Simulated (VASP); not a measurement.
# GaN (F-43m) in VASP: notebook

The runs below take GaN through band structure, with PBEsol, r2SCAN, PBE, LDA.

Everything below comes from runs of VASP 6.6.1. Logs are shortened: lines on timing, memory, paths and dates and some standing lists are left out, and cuts for length are marked.

**Measured values to compare with.**

A printed reference work, textbook reports, for a bulk crystal of GaN at 0 K: band gap 3.299 eV (direct).

The runs below are set against these values where they give the same quantity.

## 1. Starting point

Symmetry: F-43m, No. 216, cubic system. The conventional cell has a = 4.498 Å, b = 4.498 Å, c = 4.498 Å, α = 90.00°, β = 90.00°, γ = 90.00°. Around Ga (site symmetry -43m) lie 4 N at 1.95 Å. Around N (site symmetry -43m) lie 4 Ga at 1.95 Å.

The cell is a database's computed one.

## 2. Band structure, PBEsol

The input, POSCAR:

```
GaN                                     
1.0
    0.0000000000      2.2488460949      2.2488460949
    2.2488460949     -0.0000000000      2.2488460949
    2.2488460949      2.2488460949     -0.0000000000
  Ga              N             
     1     1
Direct
     0.0000000000000000    0.0000000000000000    0.0000000000000000
     0.7500000000000000    0.7500000000000000    0.7500000000000000
```

The input, INCAR.step1:

```
SYSTEM = GaN
ALGO = Normal ; EDIFF = 1E-6
ENCUT = 520 ; GGA = PS
ISIF = 2 ; ISMEAR = 0
LASPH = .TRUE. ; LCHARG = .TRUE.
LREAL = .FALSE. ; LWAVE = .FALSE.
NELM = 80 ; PREC = Accurate
SIGMA = 0.02
```

The input, KPOINTS.step1:

```
k-points
0
G
  3 3 3
  0 0 0
```

The input, INCAR.step2:

```
SYSTEM = GaN
ALGO = Normal ; EDIFF = 1E-6
ENCUT = 520 ; GGA = PS
ICHARG = 11 ; ISIF = 2
ISMEAR = 0 ; LASPH = .TRUE.
LCHARG = .FALSE. ; LREAL = .FALSE.
LWAVE = .FALSE. ; NELM = 80
PREC = Accurate ; SIGMA = 0.05
```

The input, KPOINTS.step2:

```
path GXWKGLUWLK,UX
15
line-mode
reciprocal
 0.0000000000  0.0000000000  0.0000000000  G
 0.5000000000  0.0000000000  0.5000000000  X

 0.5000000000  0.0000000000  0.5000000000  X
 0.5000000000  0.2500000000  0.7500000000  W

 0.5000000000  0.2500000000  0.7500000000  W
 0.3750000000  0.3750000000  0.7500000000  K

 0.3750000000  0.3750000000  0.7500000000  K
 0.0000000000  0.0000000000  0.0000000000  G

 0.0000000000  0.0000000000  0.0000000000  G
 0.5000000000  0.5000000000  0.5000000000  L

 0.5000000000  0.5000000000  0.5000000000  L
 0.6250000000  0.2500000000  0.6250000000  U

 0.6250000000  0.2500000000  0.6250000000  U
 0.5000000000  0.2500000000  0.7500000000  W

 0.5000000000  0.2500000000  0.7500000000  W
 0.5000000000  0.5000000000  0.5000000000  L

 0.5000000000  0.5000000000  0.5000000000  L
 0.3750000000  0.3750000000  0.7500000000  K

 0.6250000000  0.2500000000  0.6250000000  U
 0.5000000000  0.0000000000  0.5000000000  X
```

Potentials or basis: VASP PAW PBE potentials, release 64 (Ga_d, N).

Run with:

```sh
$ cat potpaw_PBE.64/Ga_d/POTCAR potpaw_PBE.64/N/POTCAR > POTCAR
$ cp INCAR.step1 INCAR
$ cp KPOINTS.step1 KPOINTS
$ mpirun -np 1 vasp_std > vasp.out
$ cp INCAR.step2 INCAR
$ cp KPOINTS.step2 KPOINTS
$ mpirun -np 1 vasp_std > vasp.out
```

OUTCAR:

```text
SYSTEM = GaN
   EDIFF = 1E-6
   ENCUT = 520
   GGA = PS
   ICHARG = 11
   ISIF = 2
   ISMEAR = 0
   LASPH = .TRUE.
   LREAL = .FALSE.
   NELM = 80
   PREC = Accurate

 ion  position               nearest neighbor table
   1  0.000  0.000  0.000-   2 1.95   2 1.95   2 1.95   2 1.95
   2  0.750  0.750  0.750-   1 1.95   1 1.95   1 1.95   1 1.95

  LATTYP: Found a face centered cubic cell.
 ALAT       =     4.4976921898

  Lattice vectors:

 A1 = (   0.0000000000,   2.2488460949,   2.2488460949)
 A2 = (   2.2488460949,   0.0000000000,   2.2488460949)
 A3 = (   2.2488460949,   2.2488460949,   0.0000000000)

Analysis of symmetry for initial positions (statically):
=====================================================================
 Subroutine PRICEL returns:
 Original cell was already a primitive cell.

 Routine SETGRP: Setting up the symmetry group for a
 face centered cubic supercell.

 Subroutine GETGRP returns: Found 24 space group operations
 (whereof 24 operations were pure point group operations)
 out of a pool of 48 trial point group operations.

The static configuration has the point symmetry T_d .

Analysis of symmetry for dynamics (positions and initial velocities):
=====================================================================
 Subroutine PRICEL returns:
 Original cell was already a primitive cell.

 Routine SETGRP: Setting up the symmetry group for a
 face centered cubic supercell.

 Subroutine GETGRP returns: Found 24 space group operations
 (whereof 24 operations were pure point group operations)
 out of a pool of 48 trial point group operations.

The dynamic configuration has the point symmetry T_d .

 Subroutine INISYM returns: Found 24 space group operations
 (whereof 24 operations are pure point group operations),
 and found     1 'primitive' translations

----------------------------------------------------------------------------------------

                                     Primitive cell

  volume of cell :      22.7462

  direct lattice vectors                    reciprocal lattice vectors
     0.000000000  2.248846095  2.248846095    -0.222336247  0.222336247  0.222336247
     2.248846095  0.000000000  2.248846095     0.222336247 -0.222336247  0.222336247
     2.248846095  2.248846095  0.000000000     0.222336247  0.222336247 -0.222336247

  length of vectors
     3.180348647  3.180348647  3.180348647     0.385097676  0.385097676  0.385097676

  position of ions in fractional coordinates (direct lattice)
     0.000000000  0.000000000  0.000000000
     0.750000000  0.750000000  0.750000000

  ion indices of the primitive-cell ions
   primitive index   ion index
                 1           1
                 2           2

----------------------------------------------------------------------------------------

 KPOINTS: path GXWKGLUWLK,UX

Interpolating k-points between supplied coordinates.

 Line segments in fractional coordinates (reciprocal lattice):
    0.000000  0.000000  0.000000  ...  0.500000  0.000000  0.500000
    0.500000  0.000000  0.500000  ...  0.500000  0.250000  0.750000
    0.500000  0.250000  0.750000  ...  0.375000  0.375000  0.750000
    0.375000  0.375000  0.750000  ...  0.000000  0.000000  0.000000
    0.000000  0.000000  0.000000  ...  0.500000  0.500000  0.500000
    0.500000  0.500000  0.500000  ...  0.625000  0.250000  0.625000
    0.625000  0.250000  0.625000  ...  0.500000  0.250000  0.750000
    0.500000  0.250000  0.750000  ...  0.500000  0.500000  0.500000
    0.500000  0.500000  0.500000  ...  0.375000  0.375000  0.750000
    0.625000  0.250000  0.625000  ...  0.500000  0.000000  0.500000

 Generated    15 points on each line segment, for a total of    150 k-points:

 Following reciprocal coordinates:
            Coordinates               Weight
  0.000000  0.000000  0.000000      0.006667
  0.035714  0.000000  0.035714      0.006667
  0.071429  0.000000  0.071429      0.006667
  0.107143  0.000000  0.107143      0.006667
  0.142857  0.000000  0.142857      0.006667
  0.178571  0.000000  0.178571      0.006667
[... 16 lines left out ...]
  0.500000  0.125000  0.625000      0.006667
  0.500000  0.142857  0.642857      0.006667
 [... further k-points ...]
   k-points           NKPTS =    150   k-points in BZ     NKDIM =    150   number of bands    NBANDS=     13
   number of dos      NEDOS =    301   number of ions     NIONS =      2
   total plane-waves  NPLWV =  13824
   dimension x,y,z NGX =    24 NGY =   24 NGZ =   24
   dimension x,y,z NGXF=    48 NGYF=   48 NGZF=   48
   ions per type =               1   1
   NGX,Y,Z   is equivalent  to a cutoff of  12.55, 12.55, 12.55 a.u.
   NGXF,Y,Z  is equivalent  to a cutoff of  25.09, 25.09, 25.09 a.u.
 SYSTEM =  GaN
   PREC   = accura    normal or accurate (medium, high low for compatibility)
   ISTART =      0    job   : 0-new  1-cont  2-samecut
   ICHARG =     11    charge: 1-file 2-atom 10-const
   ISPIN  =      1    spin polarized calculation?
   LNONCOLLINEAR =      F non collinear calculations
   LSORBIT =      F    spin-orbit coupling
   LASPH  =      T    aspherical Exc in radial PAW
   ENCUT  =  520.0 eV  38.22 Ry    6.18 a.u.   5.91  5.91  5.91*2*pi/ulx,y,z
   NELM   =     80;   NELMIN=  2; NELMDL=  0     # of ELM steps
   EDIFF  = 0.1E-05   stopping-criterion for ELM
   LREAL  =      F    real-space projection
   EDIFFG = 0.1E-04   stopping-criterion for IOM
   NSW    =      0    number of steps for IOM
   IBRION =     -1    ionic relax: 0-MD 1-quasi-New 2-CG
   NFREE  =      0    steps in history (QN), initial steepest desc. (CG)
   ISIF   =      2    stress and relaxation
   ISYM   =      2    0-nonsym 1-usesym 2-fastsym
   POTIM  = 0.5000    time-step for ionic-motion
   TEBEG  =    0.0;   TEEND  =   0.0 temperature during run
   PSTRESS=    0.0 pullay stress
   NELECT =      18.0000    total number of electrons
   NUPDOWN=      -1.0000    fix difference up-down
   EMIN   =  10.00;   EMAX   =-10.00  energy-range for DOS
   EFERMI =   0.00;   METHOD = LEGACY
   ISMEAR =     0;   SIGMA  =   0.05  broadening in eV -4-tet -1-fermi 0-gaus
   EFERMI_NEDOS =   21; number of points for ismear=-14 and -15
   IALGO  =     38    algorithm
   IMIX   =      4    mixing-type and parameters
     AMIX     =   0.40;   BMIX     =  1.00
     AMIX_MAG =   1.60;   BMIX_MAG =  1.00
  volume/ion in A,a.u.               =      11.37        76.75
  Fermi-wavevector in a.u.,A,eV,Ry     =   1.514244  2.861507 31.197283  2.292936
  Thomas-Fermi vector in A             =   2.623928
   LORBIT       =      0    0 simple, 1 ext, 2 COOP (PROOUT), +10 PAW based schemes
   GGA     = PS    functional components
   LHFCALC =     F    Hartree Fock is set to
   AEXX    =    0.0000 exact exchange contribution
   IVDW    =     0    specifies the selected vdW correction
   LEPSILON=     F    determine dielectric tensor
   LRPA    =     F    only Hartree local field effects (RPA)
 non-spin polarized calculation
 Gauss-broadening in eV      SIGMA  =   0.05
  energy-cutoff  :      520.00
  volume of cell :       22.75
 maximum number of plane-waves:       628
 NGX is ok and might be reduce to    24

 number of electron      18.0000009 magnetization

 Free energy of the ion-electron system (eV)
  ---------------------------------------------------
  ext. energy  EPLUGINS =         0.00000000
  ---------------------------------------------------
  free energy    TOTEN  =       -13.49766856 eV

  energy without entropy =      -13.49766856  energy(sigma->0) =      -13.49766856

 E-fermi :   5.6313     XC(G=0): -11.9027

 val. band max:        5.3832268384   @ k =   0.0000   0.0000   0.0000
 cond. band min:       7.0318021143   @ k =   0.0000   0.0000   0.0000
 fundamental gap:      1.6485752759
 Fermi energy:         5.6312664973

 k-point     1 :       0.0000    0.0000    0.0000
  band No.  band energies     occupation
      1     -10.6495      2.00000
      2      -8.1969      2.00000
      3      -8.1969      2.00000
      4      -8.1969      2.00000
      5      -7.8684      2.00000
      6      -7.8684      2.00000
      7       5.3832      2.00000
      8       5.3832      2.00000
      9       5.3832      2.00000
     10       7.0318      0.00000
     11      15.4727      0.00000
     12      15.4727      0.00000
     13      15.4727      0.00000

 k-point     2 :       0.0357    0.0000    0.0357
  band No.  band energies     occupation
      1     -10.6293      2.00000
      2      -8.1935      2.00000
      3      -8.1935      2.00000
      4      -8.1930      2.00000
      5      -7.8700      2.00000
      6      -7.8674      2.00000
      7       5.1637      2.00000
      8       5.3386      2.00000
      9       5.3386      2.00000
     10       7.2571      0.00000
     11      15.3475      0.00000
     12      15.5180      0.00000
     13      15.5180      0.00000

 k-point     3 :       0.0714    0.0000    0.0714
  band No.  band energies     occupation
      1     -10.5701      2.00000
      2      -8.1833      2.00000
      3      -8.1833      2.00000
      4      -8.1803      2.00000
      5      -7.8744      2.00000
      6      -7.8645      2.00000
      7       4.6922      2.00000
      8       5.2092      2.00000
      9       5.2092      2.00000
     10       7.7420      0.00000
     11      15.0076      0.00000
     12      15.6507      0.00000
     13      15.6507      0.00000
[... 305 lines left out ...]
 k-point    23 :       0.5000    0.1250    0.6250
  band No.  band energies     occupation
      1      -9.5435      2.00000
      2      -8.0827      2.00000
      3      -7.9574      2.00000
      4      -7.8822      2.00000
      5      -7.8125      2.00000
      6      -5.9545      2.00000
      7      -0.7255      2.00000
      8       2.0418      2.00000
      9       2.0854      2.00000
     10       9.7373      0.00000
     11      12.7315      0.00000
     12      16.7024      0.00000
     13      17.5250      0.00000

 k-point    24 :       0.5000    0.1429    0.6429
  band No.  band energies     occupation
      1      -9.5430      2.00000
      2      -8.0752      2.00000
      3      -7.9721      2.00000
      4      -7.8807      2.00000
      5      -7.8189      2.00000
      6      -5.9209      2.00000
      7      -0.6769      2.00000
      8       1.9344      2.00000
      9       1.9718      2.00000
     10      10.0516      0.00000
     11      12.9394      0.00000
     12      16.6284      0.00000
     13      17.1263      0.00000

 [... further k-points ...]

------------------------ aborting loop because EDIFF is reached ----------------------------------------

  FORCE on cell =-STRESS in cart. coord.  units (eV):
  Direction    XX          YY          ZZ          XY          YZ          ZX
  --------------------------------------------------------------------------------------
  -------------------------------------------------------------------------------------
  Total       -1.9763764     -1.9763764     -1.9763764     -0.0000000     -0.0000000      0.0000000
  in kB     -139.2101933   -139.2101933   -139.2101933     -0.0000000     -0.0000000      0.0000000
  external PRESSURE =    -139.2101933 kB  Pullay stress =       0.0000000 kB

 VOLUME and BASIS-vectors are now :
 -----------------------------------------------------------------------------
  energy-cutoff  :      520.00
  volume of cell :       22.75
      direct lattice vectors                 reciprocal lattice vectors
     0.000000000  2.248846095  2.248846095    -0.222336247  0.222336247  0.222336247
     2.248846095  0.000000000  2.248846095     0.222336247 -0.222336247  0.222336247
     2.248846095  2.248846095  0.000000000     0.222336247  0.222336247 -0.222336247

 POSITION                                       TOTAL-FORCE (eV/Angst)
 -----------------------------------------------------------------------------------
      0.00000      0.00000      0.00000         0.000000      0.000000      0.000000
      3.37327      3.37327      3.37327        -0.000000     -0.000000     -0.000000
 -----------------------------------------------------------------------------------
    total drift:                               -0.000001     -0.000001     -0.000001

  FREE ENERGIE OF THE ION-ELECTRON SYSTEM (eV)
  ---------------------------------------------------
  free  energy   TOTEN  =       -13.4976685575 eV

  energy  without entropy=      -13.4976685575  energy(sigma->0) =      -13.49766856
```

Run time: 16 s. Hardware: 1 thread of Intel Xeon Platinum 8259CL at 2.50GHz (Skylake/Cascade Lake), shared host; peak memory 0.17 GiB.

What came out:

* Band gap on the k mesh: 1.65 eV, direct
* Band gap along the path: 1.65 eV, direct

Levels at the corners of the path, in eV from the valence-band top:
| point | band 5 | band 6 | band 7 | band 8 | band 9 | band 10 | band 11 | band 12 | band 13 |
| --- | --- | --- | --- | --- | --- | --- | --- | --- | --- |
| Γ | -13.25 | -13.25 | 0.00 | 0.00 | 0.00 | 1.65 | 10.09 | 10.09 | 10.09 |
| X | -13.17 | -11.49 | -6.29 | -2.80 | -2.80 | 3.08 | 6.47 | 11.59 | 13.87 |
| X | -13.17 | -11.49 | -6.29 | -2.80 | -2.80 | 3.08 | 6.47 | 11.59 | 13.87 |
| W | -13.24 | -11.19 | -5.86 | -3.83 | -3.80 | 6.04 | 8.37 | 10.10 | 10.91 |
| W | -13.24 | -11.19 | -5.86 | -3.83 | -3.80 | 6.04 | 8.37 | 10.10 | 10.91 |
| K | -13.21 | -11.32 | -6.03 | -4.42 | -2.25 | 4.76 | 7.79 | 10.94 | 12.71 |
| K | -13.21 | -11.32 | -6.03 | -4.42 | -2.25 | 4.76 | 7.79 | 10.94 | 12.71 |
| Γ | -13.25 | -13.25 | 0.00 | 0.00 | 0.00 | 1.65 | 10.09 | 10.09 | 10.09 |
| Γ | -13.25 | -13.25 | 0.00 | 0.00 | 0.00 | 1.65 | 10.09 | 10.09 | 10.09 |
| L | -13.20 | -11.94 | -7.25 | -1.00 | -1.00 | 4.50 | 8.62 | 10.15 | 10.15 |
| L | -13.20 | -11.94 | -7.25 | -1.00 | -1.00 | 4.50 | 8.62 | 10.15 | 10.15 |
| U | -13.21 | -11.32 | -6.03 | -4.42 | -2.25 | 4.76 | 7.79 | 10.94 | 12.71 |
| U | -13.21 | -11.32 | -6.03 | -4.42 | -2.25 | 4.76 | 7.79 | 10.94 | 12.71 |
| W | -13.24 | -11.19 | -5.86 | -3.83 | -3.80 | 6.04 | 8.37 | 10.10 | 10.91 |
| W | -13.24 | -11.19 | -5.86 | -3.83 | -3.80 | 6.04 | 8.37 | 10.10 | 10.91 |
| L | -13.20 | -11.94 | -7.25 | -1.00 | -1.00 | 4.50 | 8.62 | 10.15 | 10.15 |
| L | -13.20 | -11.94 | -7.25 | -1.00 | -1.00 | 4.50 | 8.62 | 10.15 | 10.15 |
| K | -13.21 | -11.32 | -6.03 | -4.42 | -2.25 | 4.76 | 7.79 | 10.94 | 12.71 |
| U | -13.21 | -11.32 | -6.03 | -4.42 | -2.25 | 4.76 | 7.79 | 10.94 | 12.71 |
| X | -13.17 | -11.49 | -6.29 | -2.80 | -2.80 | 3.08 | 6.47 | 11.59 | 13.87 |

Caveat: the k mesh is coarse (spacing up to 0.81 Å⁻¹), so the values aren't converged; the log is that of the step along the path at fixed density, whose energy, stress, charges and moments have no meaning; the PAW data sets were made with another functional, which shifts forces and pressure a little. As with any semilocal functional, this PBEsol gap is likely too small.

(Part 1 of 3 ends here.)
